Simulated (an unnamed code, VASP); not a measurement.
## Cross-check of PtSe2 between VASP and the unnamed code

One calculation is typed for both programs; each brings its own data sets. How far apart do they land? The cell is taken from a series of runs on this material, whose earlier steps may have relaxed, scaled, displaced or heated it; both programs get it as it stands.

Main program and level: unnamed code; plane waves, with VASP 6.6.1 beside it; PBE.

**1. The structure**

The cell holds 3 atoms: 1 Pt and 2 Se. Its edges and angles: a = 3.636 Å, b = 3.718 Å, c = 30.460 Å, α = 90.0°, β = 90.0°, γ = 119.3°. Vacuum lies along c.

**2. VASP: zone-centre phonons, PBE**

Second derivatives magnify differences that forces hide, and they need a tight electronic threshold.

Lines of VASP's logs that name or quote its potential files are left out.

The input, INCAR:

```
SYSTEM = PtSe2
PREC = Accurate
ENCUT = 500
EDIFF = 1E-08
NELM = 120
ISMEAR = 1
SIGMA = 0.2
LREAL = .FALSE.
ALGO = Normal
GGA = PE
NBANDS = 17
LASPH = .TRUE.
LORBIT = 11
LWAVE = .FALSE.
LCHARG = .FALSE.
ISIF = 2
LDIPOL = .TRUE.
IDIPOL = 3
DIPOL = 0.5 0.5 0.328
LVHAR = .TRUE.
IBRION = 8
GGA_COMPAT = .FALSE.
NELMDL = -8
KPAR = 2
```

The input, POSCAR:

```
PtSe2
1.0
    3.6356522759      0.0000000000      0.0000000000
   -1.8178261380      3.2430242472      0.0000000000
    0.0000000000      0.0000000000     30.4600000000
Pt Se
1 2
Direct
    0.3392100969      0.6784201938      0.3282994091
    0.6637282849      0.3274565697      0.3755694620
    0.6637282849      0.3274565697      0.2810293561
```

The input, KPOINTS:

```
Automatic mesh
0
Gamma
15 15 1
0 0 0
```

PAW data sets: Pt and Se (PBE family, release 64).

The run is started by

```bash
mpirun -np 2 vasp_std
```

Numbers of over 12 decimals in the logs are rounded to 6 here.

Log:

```text
[banner, memory and clock lines left out]
running    2 mpi-ranks, on    1 nodes
 distrk:  each k-point on    1 cores,    2 groups
 distr:  one band on    1 cores,    1 groups

 POSCAR found type information on POSCAR PtSe
 POSCAR found :  2 types and       3 ions
 LDA part: xc-table for (Slater+PW92), standard interpolation
 POSCAR, INCAR and KPOINTS ok, starting setup
 FFT: planning ... GRIDC
 FFT: planning ... GRID_SOFT
 FFT: planning ... GRID
 WAVECAR not read
 entering main loop
       N       E                     dE             d eps       ncg     rms          rms(c)
DAV:   1     0.171474869066E+03    0.17147E+03   -0.66434E+03  2176   0.876E+02
DAV:   2     0.631074963249E+01   -0.16516E+03   -0.15714E+03  3681   0.155E+02
DAV:   3    -0.131320431586E+02   -0.19443E+02   -0.19223E+02  2769   0.673E+01
DAV:   4    -0.134690302637E+02   -0.33699E+00   -0.33487E+00  2858   0.105E+01
DAV:   5    -0.134747572887E+02   -0.57270E-02   -0.57255E-02  3146   0.131E+00
DAV:   6    -0.134748808652E+02   -0.12358E-03   -0.12358E-03  2995   0.170E-01
DAV:   7    -0.134748850429E+02   -0.41778E-05   -0.41777E-05  3377   0.253E-02
DAV:   8    -0.134748851273E+02   -0.84333E-07   -0.84023E-07  3042   0.286E-03    0.122E+01
DAV:   9    -0.131597699174E+02    0.31512E+00   -0.47662E+00  2928   0.159E+01    0.822E+00
DAV:  10    -0.130399158832E+02    0.11985E+00   -0.19313E+00  2668   0.127E+01    0.351E+00
DAV:  11    -0.129238032116E+02    0.11611E+00   -0.36299E-01  2671   0.492E+00    0.389E-01
DAV:  12    -0.129233954147E+02    0.40780E-03   -0.24789E-02  2809   0.107E+00    0.203E-01
DAV:  13    -0.129233157995E+02    0.79615E-04   -0.10074E-03  2910   0.217E-01    0.101E-01
DAV:  14    -0.129232828173E+02    0.32982E-04   -0.91503E-05  2879   0.608E-02    0.358E-02
[...]
DAV:  23    -0.129233876494E+02   -0.15300E-05   -0.29323E-08  2226   0.564E-04    0.228E-04
DAV:  24    -0.129233882277E+02   -0.57829E-06   -0.12512E-08  2245   0.309E-04    0.170E-04
DAV:  25    -0.129233885038E+02   -0.27608E-06   -0.27877E-09  2288   0.153E-04    0.431E-05
DAV:  26    -0.129233886875E+02   -0.18375E-06   -0.61459E-10  2276   0.101E-04    0.284E-05
DAV:  27    -0.129233888013E+02   -0.11379E-06   -0.10543E-10  2240   0.775E-05    0.202E-05
DAV:  28    -0.129233888325E+02   -0.31210E-07    0.74250E-10  2261   0.453E-05    0.233E-05
DAV:  29    -0.129233888466E+02   -0.14102E-07    0.80051E-10  1800   0.229E-05    0.821E-06
DAV:  30    -0.129233888495E+02   -0.28367E-08    0.86450E-10  2129   0.195E-05
   1 F= -.12923389E+02 E0= -.12922672E+02  d E =-.215174E-02
 Linear response reoptimize wavefunctions to high precision
DAV:   1    -0.129233888510E+02   -0.15059E-08    0.87135E-10  1968   0.743E-06
DAV:   2    -0.129233888510E+02   -0.23647E-10    0.87712E-10  2180   0.172E-06
 Linear response DOF=           6
 Linear response progress:
  Degree of freedom:   1/  6
       N       E                     dE             d eps       ncg     rms          rms(c)
RMM:   1    -0.257690508896E+00   -0.25769E+00   -0.27771E-01  7009   0.326E+00
RMM:   2    -0.252634331826E+00    0.50562E-02   -0.69815E-03  5963   0.482E-01    0.180E-01
RMM:   3    -0.252642222247E+00   -0.78904E-05   -0.36257E-04  5840   0.113E-01    0.109E-01
RMM:   4    -0.253225823480E+00   -0.58360E-03   -0.54304E-04  6176   0.128E-01    0.225E-02
RMM:   5    -0.253188237731E+00    0.37586E-04   -0.33561E-05  6132   0.357E-02    0.847E-03
RMM:   6    -0.253184243760E+00    0.39940E-05   -0.38733E-06  6415   0.112E-02    0.176E-03
RMM:   7    -0.253174795497E+00    0.94483E-05   -0.59214E-07  6586   0.436E-03    0.943E-04
RMM:   8    -0.253166227785E+00    0.85677E-05   -0.85956E-08  6747   0.146E-03    0.559E-04
RMM:   9    -0.253162107815E+00    0.41200E-05    0.35961E-08  6590   0.907E-04    0.109E-04
RMM:  10    -0.253160905320E+00    0.12025E-05    0.15967E-07  6816   0.265E-04    0.282E-05
RMM:  11    -0.253161136972E+00   -0.23165E-06    0.21134E-08  7098   0.939E-05    0.257E-05
RMM:  12    -0.253161487584E+00   -0.35061E-06    0.35542E-08  6672   0.462E-05    0.496E-06
RMM:  13    -0.253161582497E+00   -0.94913E-07   -0.10467E-08  6995   0.233E-05    0.269E-06
RMM:  14    -0.253161546777E+00    0.35720E-07    0.48544E-09  6668   0.128E-05    0.868E-07
RMM:  15    -0.253161546822E+00   -0.45425E-10    0.80350E-10  5987   0.109E-05    0.281E-07
 first order change of Fermi-energy  -0.24569E-02
 force on displaced ion       1 direction 1 :  -3.288  -0.066   0.000
 Linear response progress:
  Degree of freedom:   2/  6
       N       E                     dE             d eps       ncg     rms          rms(c)
RMM:   1    -0.257769063281E+00   -0.25777E+00   -0.27582E-01  3981   0.326E+00
RMM:   2    -0.252580836628E+00    0.51882E-02   -0.72352E-03  3379   0.487E-01    0.184E-01
RMM:   3    -0.252662791262E+00   -0.81955E-04   -0.31288E-04  3326   0.106E-01    0.113E-01
RMM:   4    -0.253291290425E+00   -0.62850E-03   -0.45178E-04  3673   0.120E-01    0.226E-02
RMM:   5    -0.253274271742E+00    0.17019E-04   -0.25527E-05  3641   0.304E-02    0.122E-02
RMM:   6    -0.253247324482E+00    0.26947E-04   -0.11054E-05  3743   0.185E-02    0.425E-03
RMM:   7    -0.253245228597E+00    0.20959E-05   -0.75567E-07  3765   0.492E-03    0.982E-04
RMM:   8    -0.253231850808E+00    0.13378E-04   -0.14097E-07  3814   0.193E-03    0.382E-04
[...]
RMM:   9    -0.275612673750E+00   -0.56918E-04   -0.85476E-06  3805   0.890E-03    0.120E-03
RMM:  10    -0.275626932783E+00   -0.14259E-04   -0.11946E-06  3931   0.273E-03    0.715E-04
RMM:  11    -0.275641013522E+00   -0.14081E-04   -0.16145E-06  3845   0.192E-03    0.470E-04
RMM:  12    -0.275646996468E+00   -0.59829E-05   -0.32409E-06  4042   0.942E-04    0.296E-04
RMM:  13    -0.275654302373E+00   -0.73059E-05   -0.12919E-06  4039   0.142E-03    0.139E-04
RMM:  14    -0.275653922695E+00    0.37968E-06   -0.43456E-10  4114   0.452E-04    0.100E-04
RMM:  15    -0.275652090233E+00    0.18325E-05   -0.69190E-07  4233   0.550E-04    0.645E-05
RMM:  16    -0.275651067977E+00    0.10223E-05    0.44041E-08  4102   0.213E-04    0.505E-05
RMM:  17    -0.275649539366E+00    0.15286E-05   -0.36532E-07  4175   0.194E-04    0.217E-05
RMM:  18    -0.275648916286E+00    0.62308E-06    0.99447E-08  4024   0.657E-05    0.724E-06
RMM:  19    -0.275648514953E+00    0.40133E-06   -0.53729E-08  4040   0.545E-05    0.442E-06
RMM:  20    -0.275648482934E+00    0.32019E-07    0.29722E-08  3968   0.253E-05    0.127E-06
RMM:  21    -0.275648480679E+00    0.22548E-08    0.13717E-08  3584   0.143E-05    0.104E-06
 first order change of Fermi-energy   0.29783E+00
 force on displaced ion       1 direction 3 :  -0.000   0.000  -3.197
 Linear response progress:
  Degree of freedom:   4/  6
       N       E                     dE             d eps       ncg     rms          rms(c)
RMM:   1    -0.746422484840E-01   -0.74642E-01    0.49815E-02  9299   0.148E+00
RMM:   2    -0.736633964200E-01    0.97885E-03   -0.22760E-03  5942   0.240E-01    0.899E-02
RMM:   3    -0.735985426723E-01    0.64854E-04   -0.98716E-05  6274   0.524E-02    0.517E-02
RMM:   4    -0.735893539229E-01    0.91887E-05   -0.30575E-05  6645   0.329E-02    0.766E-03
RMM:   5    -0.736002446648E-01   -0.10891E-04   -0.13808E-06  6889   0.810E-03    0.481E-03
RMM:   6    -0.736017426554E-01   -0.14980E-05   -0.18724E-06  6836   0.398E-03    0.131E-03
RMM:   7    -0.736021572564E-01   -0.41460E-06   -0.11737E-07  6883   0.159E-03    0.418E-04
RMM:   8    -0.736016260113E-01    0.53125E-06    0.39660E-09  6993   0.530E-04    0.181E-04
RMM:   9    -0.736015034781E-01    0.12253E-06   -0.17398E-09  6912   0.239E-04    0.641E-05
RMM:  10    -0.736015243753E-01   -0.20897E-07    0.11245E-08  6981   0.827E-05    0.251E-05
RMM:  11    -0.736015715996E-01   -0.47224E-07    0.34975E-09  6854   0.500E-05    0.522E-06
RMM:  12    -0.736015761679E-01   -0.45684E-08    0.82999E-09  7146   0.182E-05    0.259E-06
 first order change of Fermi-energy   0.10092E-02
 force on displaced ion       2 direction 1 :  -2.260  -0.012   0.007
 Linear response progress:
  Degree of freedom:   5/  6
       N       E                     dE             d eps       ncg     rms          rms(c)
RMM:   1    -0.754438434423E-01   -0.75444E-01    0.54608E-02  5234   0.149E+00
RMM:   2    -0.744541672586E-01    0.98968E-03   -0.24071E-03  3369   0.247E-01    0.100E-01
RMM:   3    -0.743982385782E-01    0.55929E-04   -0.12164E-04  3763   0.587E-02    0.577E-02
RMM:   4    -0.744493148768E-01   -0.51076E-04   -0.85565E-05  3903   0.432E-02    0.312E-02
RMM:   5    -0.744157189852E-01    0.33596E-04   -0.39382E-05  3878   0.239E-02    0.684E-03
RMM:   6    -0.744239489458E-01   -0.82300E-05   -0.12858E-06  3841   0.698E-03    0.207E-03
RMM:   7    -0.744240445390E-01   -0.95593E-07   -0.34189E-07  3932   0.273E-03    0.842E-04
RMM:   8    -0.744235177286E-01    0.52681E-06   -0.61275E-08  3869   0.931E-04    0.386E-04
RMM:   9    -0.744229465414E-01    0.57119E-06   -0.83800E-09  3887   0.495E-04    0.856E-05
RMM:  10    -0.744229609546E-01   -0.14413E-07    0.10972E-08  3963   0.126E-04    0.418E-05
RMM:  11    -0.744229946139E-01   -0.33659E-07    0.29974E-08  3913   0.917E-05    0.204E-05
RMM:  12    -0.744230245050E-01   -0.29891E-07    0.26097E-08  3878   0.643E-05    0.112E-05
RMM:  13    -0.744230307068E-01   -0.62018E-08    0.40128E-09  3979   0.570E-05    0.695E-06
 first order change of Fermi-energy   0.35007E-01
 force on displaced ion       2 direction 2 :   0.000  -2.564  -0.309
 Linear response progress:
  Degree of freedom:   6/  6
       N       E                     dE             d eps       ncg     rms          rms(c)
RMM:   1    -0.115899122462E+00   -0.11590E+00    0.88489E-02  5911   0.158E+00
RMM:   2    -0.112203203340E+00    0.36959E-02   -0.45922E-03  3779   0.418E-01    0.322E-01
RMM:   3    -0.116197670648E+00   -0.39945E-02   -0.24170E-02  4072   0.526E-01    0.447E-01
RMM:   4    -0.106768392665E+00    0.94293E-02   -0.56949E-03  3917   0.286E-01    0.106E-01
RMM:   5    -0.106694391403E+00    0.74001E-04   -0.35310E-04  3835   0.835E-02    0.266E-02
RMM:   6    -0.106790529233E+00   -0.96138E-04   -0.20192E-05  3896   0.227E-02    0.122E-02
RMM:   7    -0.106867593757E+00   -0.77065E-04   -0.62338E-06  3814   0.139E-02    0.684E-03
RMM:   8    -0.106932603163E+00   -0.65009E-04   -0.17518E-06  3916   0.577E-03    0.217E-03
RMM:   9    -0.106968181782E+00   -0.35579E-04   -0.82215E-07  3855   0.289E-03    0.123E-03
RMM:  10    -0.107020233348E+00   -0.52052E-04   -0.21170E-06  3859   0.368E-03    0.594E-04
RMM:  11    -0.107040408990E+00   -0.20176E-04   -0.97111E-08  3821   0.158E-03    0.262E-04
RMM:  12    -0.107048440358E+00   -0.80314E-05   -0.36703E-07  4008   0.862E-04    0.181E-04
RMM:  13    -0.107051357592E+00   -0.29172E-05   -0.95702E-07  4087   0.849E-04    0.889E-05
RMM:  14    -0.107051928041E+00   -0.57045E-06   -0.28526E-07  4153   0.391E-04    0.610E-05
[...]
RMM:  18    -0.107048827501E+00    0.55597E-06    0.47778E-08  4082   0.614E-05    0.447E-06
RMM:  19    -0.107048704629E+00    0.12287E-06    0.37241E-08  3967   0.303E-05    0.317E-06
RMM:  20    -0.107048690584E+00    0.14045E-07    0.29440E-08  3634   0.193E-05    0.107E-06
RMM:  21    -0.107048725783E+00   -0.35199E-07    0.12939E-08  3589   0.160E-05    0.831E-07
RMM:  22    -0.107048766474E+00   -0.40691E-07    0.12397E-08  3515   0.129E-05    0.638E-07
RMM:  23    -0.107048825236E+00   -0.58762E-07    0.11398E-08  3544   0.124E-05    0.382E-07
RMM:  24    -0.107048856790E+00   -0.31554E-07    0.93128E-09  3432   0.120E-05    0.203E-07
RMM:  25    -0.107048869812E+00   -0.13022E-07    0.11310E-08  3139   0.116E-05    0.647E-08
 first order change of Fermi-energy  -0.83053E+00
 force on displaced ion       2 direction 3 :   0.000  -0.305  -6.998
 Linear response finished
```

From OUTCAR (step 2):

```text
ion  position               nearest neighbor table
   1  0.339  0.678  0.328-   2 2.55   3 2.55   2 2.58   2 2.58   3 2.58   3 2.58
   2  0.664  0.327  0.376-   1 2.55   1 2.58   1 2.58
   3  0.664  0.327  0.281-   1 2.55   1 2.58   1 2.58

  LATTYP: Found a base centered orthorhombic cell.
 ALAT       =     3.6356522759
 B/A-ratio  =     1.7840123318
 C/A-ratio  =     8.3781389661

 Subroutine GETGRP returns: Found  4 space group operations
 (whereof  2 operations were pure point group operations)

The static configuration has the point symmetry C_1h.
 The point group associated with its full space group is C_2v.

 Found     64 irreducible k-points:

   k-points           NKPTS =     64   k-points in BZ     NKDIM =     64   number of bands    NBANDS=     17

   dimension x,y,z NGX =    28 NGY =   28 NGZ =  224
   dimension x,y,z NGXF=    56 NGYF=   56 NGZF=  448

   ENCUT  =  500.0 eV  36.75 Ry    6.06 a.u.   6.63  6.78 55.54*2*pi/ulx,y,z

   NELECT =      22.0000    total number of electrons

 k-points in reciprocal lattice and weights: Automatic mesh
   0.00000000  0.00000000  0.00000000       0.004
   0.06666667  0.00000000  0.00000000       0.018
   0.13333333  0.00000000  0.00000000       0.018
   0.20000000  0.00000000  0.00000000       0.018
   0.26666667  0.00000000  0.00000000       0.018
   0.33333333  0.00000000  0.00000000       0.018
   0.40000000  0.00000000  0.00000000       0.018
   0.46666667  0.00000000  0.00000000       0.018
   0.00000000  0.06666667  0.00000000       0.009
[...]
0.00000000  0.46666667  0.00000000       0.009
   0.06666667  0.46666667  0.00000000       0.009

 dipolmoment           0.000000      0.000000     -0.000000 electrons x Angstroem

 average (electrostatic) potential at core
       1 -77.3232       2 -62.1468       3 -62.1468

  Total       -0.4098132     -0.6841293     -0.0142192      0.0000000      0.0000000      0.0000000
  in kB       -1.8282439     -3.0520128     -0.0634342      0.0000000      0.0000000      0.0000000
  external PRESSURE =      -1.6478970 kB  Pullay stress =       0.0000000 kB

  energy-cutoff  :      500.00
  volume of cell :      359.14
      direct lattice vectors                 reciprocal lattice vectors
     3.635652276  0.000000000  0.000000000     0.275053807  0.154177077  0.000000000
    -1.817826138  3.243024247  0.000000000     0.000000000  0.308354155  0.000000000
     0.000000000  0.000000000 30.460000000     0.000000000  0.000000000  0.032829941

 POSITION                                       TOTAL-FORCE (eV/Angst)
 -----------------------------------------------------------------------------------
     -0.00000      2.20013     10.00000         0.000000     -0.002947      0.000000
      1.81783      1.06195     11.43985        -0.000000      0.001473     -0.000560
      1.81783      1.06195      8.56015        -0.000000      0.001473      0.000560
 -----------------------------------------------------------------------------------
    total drift:                                0.000000      0.000058     -0.000012

 Eigenvectors and eigenvalues of the dynamical matrix
 ----------------------------------------------------

   1 f  =    5.729037 THz    35.996603 2PiTHz  191.100112 cm-1    23.693384 meV
             X         Y         Z           dx          dy          dz
     -0.000000  2.200133 10.000000     0.000000   -0.001499   -0.000000
      1.817826  1.061950 11.439846    -0.000000    0.001436   -0.707105
      1.817826  1.061950  8.560154    -0.000000    0.001436    0.707105

   2 f  =    4.012435 THz    25.210873 2PiTHz  133.840425 cm-1    16.594090 meV
             X         Y         Z           dx          dy          dz
     -0.000000  2.200133 10.000000     0.000000    0.000000    0.505260
      1.817826  1.061950 11.439846     0.000000   -0.281968   -0.541156
      1.817826  1.061950  8.560154    -0.000000    0.281968   -0.541156

   3 f  =    3.305217 THz    20.767290 2PiTHz  110.250167 cm-1    13.669272 meV
             X         Y         Z           dx          dy          dz
     -0.000000  2.200133 10.000000     0.000000   -0.669244    0.000000
      1.817826  1.061950 11.439846    -0.000000    0.525408    0.001776
      1.817826  1.061950  8.560154    -0.000000    0.525408   -0.001776

   4 f  =    3.029715 THz    19.036259 2PiTHz  101.060406 cm-1    12.529888 meV
             X         Y         Z           dx          dy          dz
     -0.000000  2.200133 10.000000    -0.669938   -0.000000   -0.000000
      1.817826  1.061950 11.439846     0.524968    0.000000    0.000000
      1.817826  1.061950  8.560154     0.524968    0.000000   -0.000000

   5 f  =    2.988905 THz    18.779842 2PiTHz   99.699128 cm-1    12.361111 meV
             X         Y         Z           dx          dy          dz
     -0.000000  2.200133 10.000000     0.000000   -0.000000    0.000000
      1.817826  1.061950 11.439846    -0.707107    0.000000   -0.000000
      1.817826  1.061950  8.560154     0.707107   -0.000000   -0.000000

   6 f  =    2.950464 THz    18.538310 2PiTHz   98.416875 cm-1    12.202132 meV
             X         Y         Z           dx          dy          dz
     -0.000000  2.200133 10.000000     0.000000   -0.000000   -0.160674
      1.817826  1.061950 11.439846    -0.000000   -0.646860    0.262037
      1.817826  1.061950  8.560154     0.000000    0.646860    0.262037

   7 f/i=    0.002234 THz     0.014036 2PiTHz    0.074516 cm-1     0.009239 meV
             X         Y         Z           dx          dy          dz
     -0.000000  2.200133 10.000000    -0.000000   -0.743042   -0.000000
      1.817826  1.061950 11.439846    -0.000000   -0.473228   -0.000173
      1.817826  1.061950  8.560154    -0.000000   -0.473228    0.000173

   8 f/i=    0.004422 THz     0.027786 2PiTHz    0.147512 cm-1     0.018289 meV
             X         Y         Z           dx          dy          dz
     -0.000000  2.200133 10.000000     0.742417   -0.000000   -0.000000
      1.817826  1.061950 11.439846     0.473718   -0.000000   -0.000000
      1.817826  1.061950  8.560154     0.473718   -0.000000    0.000000

   9 f/i=    0.677211 THz     4.255043 2PiTHz   22.589334 cm-1     2.800719 meV
             X         Y         Z           dx          dy          dz
     -0.000000  2.200133 10.000000     0.000000   -0.000000    0.847877
      1.817826  1.061950 11.439846    -0.000000    0.045447    0.372138
      1.817826  1.061950  8.560154     0.000000   -0.045447    0.372138

 ELASTIC MODULI CONTR FROM IONIC RELAXATION (kBar)
 Direction    XX          YY          ZZ          XY          YZ          ZX
 --------------------------------------------------------------------------------
 XX        -158.7403    -75.2276   -154.9846      0.0000     -0.0000      0.0000
 YY         -75.2276   -207.2325   -174.9902      0.0000      0.0000      0.0000
 ZZ        -154.9846   -174.9902   -211.4107      0.0000     -0.0000      0.0000
 XY           0.0000      0.0000      0.0000    -36.3686     -0.0000      0.0000
 YZ          -0.0000      0.0000     -0.0000     -0.0000    -57.1046      0.0000
 ZX           0.0000      0.0000      0.0000      0.0000      0.0000    -51.1226
 --------------------------------------------------------------------------------

 vacuum level on the upper side and lower side of the slab         1.873         1.873
```

Energies printed during the response cycles are not total energies of the cell.

**A fault in the set-up: the dipole correction in a response run**

The input of VASP's phonon run in step 2 combines linear response (IBRION = 8) with the dipole correction (LDIPOL). VASP doesn't warn of that, but in this version the combination can spoil the modes that move atoms along the normal. The modes show it: a free slab can be moved in any direction at no cost, so three of them must be zero, yet only two lie within 10 cm⁻¹ of zero.

The rerun leaves the dipole correction out. Changes to INCAR:

```diff
-LDIPOL = .TRUE.
-IDIPOL = 3
-DIPOL = 0.5 0.5 0.328
-LVHAR = .TRUE.
-KPAR = 2
+KPAR = 16
```

KPAR shares the k points among the ranks. Before and after:

| run | LDIPOL |
| --- | --- |
| first run | on |
| rerun | off |
| finite displacements | on |

The modes in cm⁻¹, with imaginary ones negative and each column sorted, so that a row need not be the same vibration throughout:

| no. | first run | rerun | finite displacements |
| --- | --- | --- | --- |
| 1 | -22.6 | -0.1 | -0.2 |
| 2 | -0.1 | -0.1 | -0.1 |
| 3 | -0.1 | -0.1 | 0.0 |
| 4 | 98.4 | 96.1 | 95.9 |
| 5 | 99.7 | 99.7 | 99.4 |
| 6 | 101.1 | 101.1 | 101.2 |
| 7 | 110.3 | 110.3 | 110.3 |
| 8 | 133.8 | 129.2 | 128.5 |
| 9 | 191.1 | 190.7 | 190.7 |

Finite displacements (IBRION = 6) are an independent check, and do work with the dipole correction. Row by row, the rerun and that check differ by at most 0.7 cm⁻¹. The first run was on 2 MPI ranks of AMD EPYC 7R13 (Zen 3), shared host. The new runs used another build of VASP 6.6.1, on 16 MPI ranks of AMD EPYC (Zen 4) in a virtual machine, shared host.

Row by row, the first run and the rerun differ most at no. 1 (-22.6 against -0.1 cm⁻¹). The new values replace the first ones. The other numbers above are still those of the first settings.

[end of part 1 of 2]

[Lines on the potential files, build, host, timing and source positions are cut from VASP's logs without a mark.]

[Logs are printed without paths, hosts, clocks, repeated set-up lines and the standing remarks that a program may print on its own settings, such as how far it seeks lower states.]

[Hosts, paths, dates, database ids (printed as entryN), source tags and the programs' standing remarks are cut or masked in the printed files.]

[VASP runs that did not converge can be left out without a line of their own.]
